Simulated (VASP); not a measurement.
# Mg (Fm-3m) in VASP: notebook

One composition, Mg, is run at these levels: MS2, TPSSh+ULG, vdW-DF-cx; tasks: relaxation of cell and atoms, single point.

All numbers are computed with VASP 6.6.1; they aren't measurements. Logs are shortened: lines on timing, memory, paths and dates and some standing lists are left out, and cuts for length are marked.

## (1) Starting point

The structure is cubic, space group Fm-3m (No. 225). Conventional cell: a = 4.489 Å, b = 4.489 Å, c = 4.489 Å, α = 90.00°, β = 90.00°, γ = 90.00°. Around Mg (site symmetry m-3m) lie 12 Mg at 3.17 Å.

This isn't the form of Mg at room conditions, which is hcp.

## (2) Relaxation of cell and atoms, MS2

INCAR reads:

```
SYSTEM = Mg
ALGO     = Normal         ! electronic algorithm
EDIFF    = 1E-6           ! SCF threshold, eV
EDIFFG   = -0.02          ! ionic threshold
ENCUT    = 600            ! plane-wave cutoff, eV
IBRION   = 2              ! ionic algorithm
ISIF     = 3              ! what is computed and relaxed
ISMEAR   = 1              ! smearing method
LASPH    = .True.         ! aspherical terms in the spheres
LCHARG   = .False.        ! write CHGCAR
LMIXTAU  = .True.       
LREAL    = .False.        ! projectors in reciprocal space
LWAVE    = .False.        ! write WAVECAR
METAGGA  = MS2            ! meta-GGA
NELM     = 100            ! most SCF steps
NSW      = 40             ! ionic steps
PREC     = Accurate       ! precision mode
SIGMA    = 0.1            ! smearing width, eV
```

Mg.cif reads:

```cif
data_Mg
_cell_length_a 4.48851200
_cell_length_b 4.48851200
_cell_length_c 4.48851200
_cell_angle_alpha 90.00000000
_cell_angle_beta 90.00000000
_cell_angle_gamma 90.00000000
_space_group_name_H-M_alt 'Fm-3m'
_space_group_name_Hall '-F 4 2 3'
_space_group_IT_number 225
loop_
_space_group_symop_operation_xyz
'x,y,z'
'-x,-y,-z'
'-y,x,z'
'y,-x,-z'
'-x,-y,z'
'x,y,-z'
'y,-x,z'
'-y,x,-z'
'x,-y,-z'
'-x,y,z'
'-y,-x,-z'
'y,x,z'
'-x,y,-z'
'x,-y,z'
'y,x,-z'
'-y,-x,z'
'z,x,y'
'-z,-x,-y'
'z,-y,x'
'-z,y,-x'
'z,-x,-y'
'-z,x,y'
'z,y,-x'
'-z,-y,x'
'-z,x,-y'
'z,-x,y'
'-z,-y,-x'
'z,y,x'
'-z,-x,y'
'z,x,-y'
'-z,y,x'
'z,-y,-x'
'y,z,x'
'-y,-z,-x'
'x,z,-y'
'-x,-z,y'
'-y,z,-x'
'y,-z,x'
'-x,z,y'
'x,-z,-y'
'-y,-z,x'
'y,z,-x'
'-x,-z,-y'
'x,z,y'
'y,-z,-x'
'-y,z,x'
'x,-z,y'
'-x,z,-y'
'x,y+1/2,z+1/2'
'-x,-y+1/2,-z+1/2'
'-y,x+1/2,z+1/2'
[... 62 lines left out ...]
'-z+1/2,-x,-y+1/2'
'z+1/2,-y,x+1/2'
'-z+1/2,y,-x+1/2'
'z+1/2,-x,-y+1/2'
'-z+1/2,x,y+1/2'
'z+1/2,y,-x+1/2'
'-z+1/2,-y,x+1/2'
'-z+1/2,x,-y+1/2'
'z+1/2,-x,y+1/2'
'-z+1/2,-y,-x+1/2'
'z+1/2,y,x+1/2'
'-z+1/2,-x,y+1/2'
'z+1/2,x,-y+1/2'
'-z+1/2,y,x+1/2'
'z+1/2,-y,-x+1/2'
'y+1/2,z,x+1/2'
'-y+1/2,-z,-x+1/2'
'x+1/2,z,-y+1/2'
'-x+1/2,-z,y+1/2'
'-y+1/2,z,-x+1/2'
'y+1/2,-z,x+1/2'
'-x+1/2,z,y+1/2'
'x+1/2,-z,-y+1/2'
'-y+1/2,-z,x+1/2'
'y+1/2,z,-x+1/2'
'-x+1/2,-z,-y+1/2'
'x+1/2,z,y+1/2'
'y+1/2,-z,-x+1/2'
'-y+1/2,z,x+1/2'
'x+1/2,-z,y+1/2'
'-x+1/2,z,-y+1/2'
'x+1/2,y+1/2,z'
'-x+1/2,-y+1/2,-z'
'-y+1/2,x+1/2,z'
'y+1/2,-x+1/2,-z'
'-x+1/2,-y+1/2,z'
'x+1/2,y+1/2,-z'
'y+1/2,-x+1/2,z'
'-y+1/2,x+1/2,-z'
'x+1/2,-y+1/2,-z'
'-x+1/2,y+1/2,z'
'-y+1/2,-x+1/2,-z'
'y+1/2,x+1/2,z'
'-x+1/2,y+1/2,-z'
'x+1/2,-y+1/2,z'
'y+1/2,x+1/2,-z'
'-y+1/2,-x+1/2,z'
'z+1/2,x+1/2,y'
'-z+1/2,-x+1/2,-y'
'z+1/2,-y+1/2,x'
'-z+1/2,y+1/2,-x'
'z+1/2,-x+1/2,-y'
'-z+1/2,x+1/2,y'
'z+1/2,y+1/2,-x'
'-z+1/2,-y+1/2,x'
'-z+1/2,x+1/2,-y'
'z+1/2,-x+1/2,y'
'-z+1/2,-y+1/2,-x'
'z+1/2,y+1/2,x'
'-z+1/2,-x+1/2,y'
'z+1/2,x+1/2,-y'
'-z+1/2,y+1/2,x'
'z+1/2,-y+1/2,-x'
'y+1/2,z+1/2,x'
'-y+1/2,-z+1/2,-x'
'x+1/2,z+1/2,-y'
'-x+1/2,-z+1/2,y'
'-y+1/2,z+1/2,-x'
'y+1/2,-z+1/2,x'
'-x+1/2,z+1/2,y'
'x+1/2,-z+1/2,-y'
'-y+1/2,-z+1/2,x'
'y+1/2,z+1/2,-x'
'-x+1/2,-z+1/2,-y'
'x+1/2,z+1/2,y'
'y+1/2,-z+1/2,-x'
'-y+1/2,z+1/2,x'
'x+1/2,-z+1/2,y'
'-x+1/2,z+1/2,-y'
loop_
_atom_site_label
_atom_site_type_symbol
_atom_site_symmetry_multiplicity
_atom_site_Wyckoff_symbol
_atom_site_fract_x
_atom_site_fract_y
_atom_site_fract_z
_atom_site_occupancy
Mg1 Mg 4 a 0.0000000000 0.0000000000 0.0000000000 1
```

KPOINTS reads:

```
k-points
0
Gamma
  6 6 6
  0 0 0
```

POSCAR reads:

```
Mg
 1.0000000000000000
     4.4885120000000001    0.0000000000000000    0.0000000000000000
     0.0000000000000000    4.4885120000000001    0.0000000000000000
     0.0000000000000000    0.0000000000000000    4.4885120000000001
 Mg 
   4
Cartesian
  0.0000000000000000  0.0000000000000000  0.0000000000000000
  0.0000000000000000  2.2442560000000000  2.2442560000000000
  2.2442560000000000  0.0000000000000000  2.2442560000000000
  2.2442560000000000  2.2442560000000000  0.0000000000000000
```

Potentials or basis: VASP PAW PBE potentials, release 64 (Mg).

Launch:

```
$ ase convert -i cif -o vasp Mg.cif POSCAR
$ cat potpaw_PBE.64/Mg/POTCAR > POTCAR
$ mpirun -np 1 vasp_std > vasp.out
```

OUTCAR:

```text
SYSTEM = Mg
   EDIFF = 1E-6
   EDIFFG = -0.02
   ENCUT = 600
   IBRION = 2
   ISIF = 3
   ISMEAR = 1
   LASPH = .True.
   LREAL = .False.
   METAGGA = MS2
   NELM = 100
   NSW = 40
   PREC = Accurate

 ion  position               nearest neighbor table
   1  0.000  0.000  0.000-   2 3.17   3 3.17   4 3.17   2 3.17   3 3.17   2 3.17   4 3.17   2 3.17
                             3 3.17   4 3.17   3 3.17   4 3.17
   2  0.000  0.500  0.500-   1 3.17   3 3.17   4 3.17   1 3.17   4 3.17   1 3.17   3 3.17   1 3.17
                             3 3.17   4 3.17   4 3.17   3 3.17
   3  0.500  0.000  0.500-   1 3.17   2 3.17   4 3.17   1 3.17   4 3.17   2 3.17   4 3.17   4 3.17
                             1 3.17   2 3.17   1 3.17   2 3.17
   4  0.500  0.500  0.000-   1 3.17   2 3.17   3 3.17   2 3.17   3 3.17   1 3.17   3 3.17   3 3.17
                             1 3.17   2 3.17   2 3.17   1 3.17

  LATTYP: Found a simple cubic cell.
 ALAT       =     4.4885120000

  Lattice vectors:

 A1 = (   4.4885120000,   0.0000000000,   0.0000000000)
 A2 = (   0.0000000000,   4.4885120000,   0.0000000000)
 A3 = (   0.0000000000,   0.0000000000,   4.4885120000)

Analysis of symmetry for initial positions (statically):
=====================================================================
 Subroutine PRICEL returns following result:

  LATTYP: Found a face centered cubic cell.
 ALAT       =     4.4885120000

  Lattice vectors:

 A1 = (   2.2442560000,  -2.2442560000,   0.0000000000)
 A2 = (   2.2442560000,   0.0000000000,   2.2442560000)
 A3 = (   0.0000000000,  -2.2442560000,   2.2442560000)

   4 primitive cells build up your supercell.

 Routine SETGRP: Setting up the symmetry group for a
 simple cubic supercell.

 Subroutine GETGRP returns: Found 48 space group operations
 (whereof 48 operations were pure point group operations)
 out of a pool of 48 trial point group operations.

The static configuration has the point symmetry O_h .

Analysis of symmetry for dynamics (positions and initial velocities):
=====================================================================
 Subroutine PRICEL returns following result:

  LATTYP: Found a face centered cubic cell.
 ALAT       =     4.4885120000

  Lattice vectors:

 A1 = (   2.2442560000,  -2.2442560000,   0.0000000000)
 A2 = (   2.2442560000,   0.0000000000,   2.2442560000)
 A3 = (   0.0000000000,  -2.2442560000,   2.2442560000)

   4 primitive cells build up your supercell.

 Routine SETGRP: Setting up the symmetry group for a
 simple cubic supercell.

 Subroutine GETGRP returns: Found 48 space group operations
 (whereof 48 operations were pure point group operations)
 out of a pool of 48 trial point group operations.

The dynamic configuration has the point symmetry O_h .

 Subroutine INISYM returns: Found 48 space group operations
 (whereof 48 operations are pure point group operations),
 and found     4 'primitive' translations

----------------------------------------------------------------------------------------

[... 68 lines left out ...]
   number of dos      NEDOS =    301   number of ions     NIONS =      4
   total plane-waves  NPLWV =  46656
   dimension x,y,z NGX =    36 NGY =   36 NGZ =   36
   dimension x,y,z NGXF=    72 NGYF=   72 NGZF=   72
   ions per type =               4
   NGX,Y,Z   is equivalent  to a cutoff of  13.33, 13.33, 13.33 a.u.
   NGXF,Y,Z  is equivalent  to a cutoff of  26.67, 26.67, 26.67 a.u.
 SYSTEM =  Mg
   PREC   = accura    normal or accurate (medium, high low for compatibility)
   ISTART =      0    job   : 0-new  1-cont  2-samecut
   ICHARG =      2    charge: 1-file 2-atom 10-const
   ISPIN  =      1    spin polarized calculation?
   LNONCOLLINEAR =      F non collinear calculations
   LSORBIT =      F    spin-orbit coupling
   LASPH  =      T    aspherical Exc in radial PAW
   ENCUT  =  600.0 eV  44.10 Ry    6.64 a.u.   8.96  8.96  8.96*2*pi/ulx,y,z
   NELM   =    100;   NELMIN=  2; NELMDL= -5     # of ELM steps
   EDIFF  = 0.1E-05   stopping-criterion for ELM
   LREAL  =      F    real-space projection
   EDIFFG = -.2E-01   stopping-criterion for IOM
   NSW    =     40    number of steps for IOM
   IBRION =      2    ionic relax: 0-MD 1-quasi-New 2-CG
   NFREE  =      1    steps in history (QN), initial steepest desc. (CG)
   ISIF   =      3    stress and relaxation
   ISYM   =      2    0-nonsym 1-usesym 2-fastsym
   POTIM  = 0.5000    time-step for ionic-motion
   TEBEG  =    0.0;   TEEND  =   0.0 temperature during run
   PSTRESS=    0.0 pullay stress
   NELECT =       8.0000    total number of electrons
   NUPDOWN=      -1.0000    fix difference up-down
   EMIN   =  10.00;   EMAX   =-10.00  energy-range for DOS
   EFERMI =   0.00;   METHOD = LEGACY
   ISMEAR =     1;   SIGMA  =   0.10  broadening in eV -4-tet -1-fermi 0-gaus
   EFERMI_NEDOS =   21; number of points for ismear=-14 and -15
   IALGO  =     38    algorithm
   IMIX   =      4    mixing-type and parameters
     AMIX     =   0.40;   BMIX     =  1.00
     AMIX_MAG =   1.60;   BMIX_MAG =  1.00
  volume/ion in A,a.u.               =      22.61       152.56
  Fermi-wavevector in a.u.,A,eV,Ry     =   0.729462  1.378483  7.239854  0.532114
  Thomas-Fermi vector in A             =   1.821189
   LORBIT       =      0    0 simple, 1 ext, 2 COOP (PROOUT), +10 PAW based schemes
   METAGGA = MS2    functional components
   LHFCALC =     F    Hartree Fock is set to
   AEXX    =    0.0000 exact exchange contribution
   IVDW    =     0    specifies the selected vdW correction
   LEPSILON=     F    determine dielectric tensor
   LRPA    =     F    only Hartree local field effects (RPA)
 conjugate gradient relaxation of ions
 non-spin polarized calculation
 Methfessel and Paxton  Order N= 1 SIGMA  =   0.10
  energy-cutoff  :      600.00
  volume of cell :       90.43
 maximum number of plane-waves:      3040
 NGX is ok and might be reduce to    36

 number of electron       8.0000000 magnetization

 Free energy of the ion-electron system (eV)
  ---------------------------------------------------
  ext. energy  EPLUGINS =         0.00000000
  ---------------------------------------------------
  free energy    TOTEN  =       -20.12859654 eV

  energy without entropy =      -20.12516798  energy(sigma->0) =      -20.12745369

 E-fermi :   2.6025     XC(G=0):  -8.6495

 val. band max:        2.5803417073   @ k =   0.3333   0.3333   0.1667
 cond. band min:       2.6328372580   @ k =   0.1667   0.0000   0.0000
 fundamental gap:      0.0524955508
 Fermi energy:         2.6024903049

 k-point     1 :       0.0000    0.0000    0.0000
  band No.  band energies     occupation
      1      -4.3764      2.00000
      2       2.4445      2.04802
      3       2.4445      2.04802
      4       2.4445      2.04802
      5       3.5329     -0.00000
      6       3.5329     -0.00000
      7       3.5329     -0.00000
      8       8.8249      0.00000
[... 199 lines left out ...]
 k-point    20 :       0.5000    0.5000    0.5000
  band No.  band energies     occupation
      1       0.9445      2.00000
      2       0.9445      2.00000
      3       0.9445      2.00000
      4       0.9445      2.00000
      5       1.3896      2.00000
      6       1.3896      2.00000
      7       1.3896      2.00000
      8       1.3896      2.00000

------------------------ aborting loop because EDIFF is reached ----------------------------------------

  FORCE on cell =-STRESS in cart. coord.  units (eV):
  Direction    XX          YY          ZZ          XY          YZ          ZX
  --------------------------------------------------------------------------------------
  -------------------------------------------------------------------------------------
  Total        0.0742045      0.0742045      0.0742045      0.0000000      0.0000000     -0.0000000
  in kB        1.3147213      1.3147213      1.3147213      0.0000000      0.0000000     -0.0000000
  external PRESSURE =       1.3147213 kB  Pullay stress =       0.0000000 kB

 VOLUME and BASIS-vectors are now :
 -----------------------------------------------------------------------------
  energy-cutoff  :      600.00
  volume of cell :       90.43
      direct lattice vectors                 reciprocal lattice vectors
     4.488512000  0.000000000  0.000000000     0.222790983  0.000000000  0.000000000
     0.000000000  4.488512000  0.000000000     0.000000000  0.222790983  0.000000000
     0.000000000  0.000000000  4.488512000     0.000000000  0.000000000  0.222790983

 POSITION                                       TOTAL-FORCE (eV/Angst)
 -----------------------------------------------------------------------------------
      0.00000      0.00000      0.00000        -0.000000      0.000000     -0.000000
      0.00000      2.24426      2.24426        -0.000000     -0.000000      0.000000
      2.24426      0.00000      2.24426         0.000000      0.000000      0.000000
      2.24426      2.24426      0.00000         0.000000     -0.000000     -0.000000
 -----------------------------------------------------------------------------------
    total drift:                                0.000000     -0.000000     -0.000000

  FREE ENERGIE OF THE ION-ELECTRON SYSTEM (eV)
  ---------------------------------------------------
  free  energy   TOTEN  =       -20.1285965437 eV

  energy  without entropy=      -20.1251679756  energy(sigma->0) =      -20.12745369

 reached required accuracy - stopping structural energy minimisation
```

It took 29 s on 1 thread of Intel Xeon 6975P-C (Granite Rapids), shared host; peak memory 0.22 GiB.

What came out:

```yaml
Free_energy: -20.1286 eV
Pressure_after_relaxing: 0.1 GPa
```

Final structure:
```
Mg
1.0
     4.48851    0.00000    0.00000
     0.00000    4.48851    0.00000
     0.00000    0.00000    4.48851
Mg
4
Direct
  0.00000 0.00000 0.00000
  0.00000 0.50000 0.50000
  0.50000 0.00000 0.50000
  0.50000 0.50000 0.00000
```

Caveat: the relaxation stopped at its first step, so nothing moved; the bands computed are all filled at some k points, so no gap is given; the PAW data sets were made with another functional, which shifts forces and pressure a little.

## (3) Single point, TPSSh+ULG

This run uses another cell than the first one: it holds 1 atom, not 4.

POSCAR reads:

```
Mg
1.0
    0.0000000000      2.2442560000      2.2442560000
    2.2442560000      0.0000000000      2.2442560000
    2.2442560000      2.2442560000      0.0000000000
Mg
1
Direct
    0.0000000000      0.0000000000      0.0000000000
```

INCAR.step1 reads:

```
ALGO = Normal
EDIFF = 1E-5
ENCUT = 500
GGA = PE
ISIF = 2
ISMEAR = 0
LASPH = T
LCHARG = F
LREAL = F
LWAVE = T
NELM = 80
PREC = Accurate
SIGMA = 0.05
```

INCAR.step2 reads:

```
AEXX = 0.1
ALGO = Normal
EDIFF = 1E-6
ENCUT = 500
ISIF = 2
ISMEAR = 0
ISTART = 1
IVDW = 3
LASPH = T
LCHARG = F
LHFCALC = T
LMIXTAU = T
LREAL = F
LWAVE = F
METAGGA = TPSS
NELM = 80
PREC = Accurate
PRECFOCK = Fast
SIGMA = 0.05
```

KPOINTS reads:

```
k-points
0
Gamma
  5 5 5
```

Potentials or basis: VASP PAW PBE potentials, release 64 (Mg).

Launch:

```
$ cat potpaw_PBE.64/Mg/POTCAR > POTCAR
$ cp INCAR.step1 INCAR
$ mpirun -np 1 vasp_std > vasp.out
$ cp INCAR.step2 INCAR
$ mpirun -np 1 vasp_std > vasp.out
```

OUTCAR:

```text
AEXX = 0.1
   EDIFF = 1E-6
   ENCUT = 500
   ISIF = 2
   ISMEAR = 0
   ISTART = 1
   IVDW = 3
   LASPH = T
   LHFCALC = T
   LREAL = F
   METAGGA = TPSS
   NELM = 80
   PREC = Accurate
   PRECFOCK = Fast
  IVDW =   3

 ion  position               nearest neighbor table
   1  0.000  0.000  0.000-

  LATTYP: Found a face centered cubic cell.
 ALAT       =     4.4885120000

  Lattice vectors:

 A1 = (   0.0000000000,   2.2442560000,   2.2442560000)
[... 255 lines left out ...]

------------------------ aborting loop because EDIFF is reached ----------------------------------------

  ULGs method for vdW energy calculation

  Number of pair interactions contributing to vdW energy:   23214

  Edisp (eV):   -0.02581

  FORCE on cell =-STRESS in cart. coord.  units (eV):
  Direction    XX          YY          ZZ          XY          YZ          ZX
  --------------------------------------------------------------------------------------
  -------------------------------------------------------------------------------------
  Total       0.07944     0.07944     0.07944    -0.00000    -0.00000     0.00000
  in kB       5.62964     5.62964     5.62964    -0.00000    -0.00000     0.00000
  external pressure =        5.63 kB  Pullay stress =        0.00 kB

 VOLUME and BASIS-vectors are now :
 -----------------------------------------------------------------------------
  energy-cutoff  :      500.00
  volume of cell :       22.61
      direct lattice vectors                 reciprocal lattice vectors
     0.000000000  2.244256000  2.244256000    -0.222790983  0.222790983  0.222790983
     2.244256000  0.000000000  2.244256000     0.222790983 -0.222790983  0.222790983
     2.244256000  2.244256000  0.000000000     0.222790983  0.222790983 -0.222790983

 POSITION                                       TOTAL-FORCE (eV/Angst)
 -----------------------------------------------------------------------------------
      0.00000      0.00000      0.00000         0.000000      0.000000      0.000000
 -----------------------------------------------------------------------------------
    total drift:                               -0.000000      0.000000     -0.000000

  FREE ENERGIE OF THE ION-ELECTRON SYSTEM (eV)
  ---------------------------------------------------
  free  energy   TOTEN  =        -4.9379666033 eV

  energy  without entropy=       -4.9325503833  energy(sigma->0) =       -4.93525849
```

OSZICAR.step1:

```text
N       E                     dE             d eps       ncg     rms          rms(c)
DAV:   1    -0.253565539376E+00   -0.25357E+00   -0.86722E+02   105   0.278E+02
DAV:   2    -0.145671278738E+01   -0.12031E+01   -0.12028E+01   125   0.173E+01
DAV:   3    -0.146780544421E+01   -0.11093E-01   -0.11093E-01   135   0.193E+00
DAV:   4    -0.146782701141E+01   -0.21567E-04   -0.21567E-04   120   0.861E-02
DAV:   5    -0.146782718384E+01   -0.17243E-06   -0.17248E-06   130   0.838E-03    0.638E-01
DAV:   6    -0.146438741219E+01    0.34398E-02   -0.37612E-04   105   0.167E-01    0.407E-01
DAV:   7    -0.146065376731E+01    0.37336E-02   -0.15635E-03   115   0.292E-01    0.231E-02
DAV:   8    -0.146066000754E+01   -0.62402E-05   -0.11026E-05   110   0.242E-02
   1 F= -.14606600E+01 E0= -.14579519E+01  d E =-.541622E-02
```

Wall time 12 s (1 thread of Intel Xeon 6975P-C (Granite Rapids), shared host); peak memory 0.14 GiB.

What came out:

```
Free energy                : -4.9380 eV
Pressure                   : 0.6 GPa
Band gap on the k mesh     : none (metal or under the smearing width)
Dispersion energy per atom : -0.026 eV
```

Levels at points of the mesh, in eV from the Fermi level:
```csv
k point,band 1,band 2,band 3,band 4,band 5
"(0.00, 0.00, 0.00)",-7.63,12.95,12.95,12.95,15.08
```

Caveat: the k mesh is coarse (spacing up to 0.48 Å⁻¹), so the values aren't converged, least of all with exact exchange; atom-pairwise D2, TS and ULG terms overbind metals; the PAW data sets were made with another functional, which shifts forces and pressure a little; pairwise dispersion overbinds metals, which lowers pressure and volume.

(Continued in part 2 of 2.)

Checking the settings:

There is a warning in the output of one of the VASP runs behind these results (Mg, MS2, 6×6×6 mesh):

```
Your highest band is occupied at some k-points! Unless you are
performing a calculation for an insulator or semiconductor, without
unoccupied bands, you have included TOO FEW BANDS!! Please increase
the parameter NBANDS in file INCAR to ensure that the highest band
is unoccupied at all k-points. It is always recommended to include
a few unoccupied bands to accelerate the convergence of
molecular-dynamics runs (even for insulators or semiconductors),
since the presence of unoccupied bands improves wavefunction
prediction and helps to suppress 'band-crossings'.
```

With 8 bands the highest one wasn't always empty. A run without an empty band can't tell whether further states should be occupied, and if they should, its results are off.

The run was repeated with this line in the INCAR, all else as before:

```
NBANDS = 14
```

The warning no longer appears.

|  | first run | second run |
| --- | --- | --- |
| energy per atom, σ → 0 (eV) | -5.0319 | -5.0319 |
| relaxed volume per atom (Å³) | 22.61 | 22.61 |
| relaxed length of the first cell vector (Å) | 4.489 | 4.489 |

Here the values hardly move, which could only be known by checking.

Both runs used VASP 6.6.1, the later one in a build with local bug fixes. The second took 62 s on one core of an Intel Xeon 6975P-C, on a shared host.
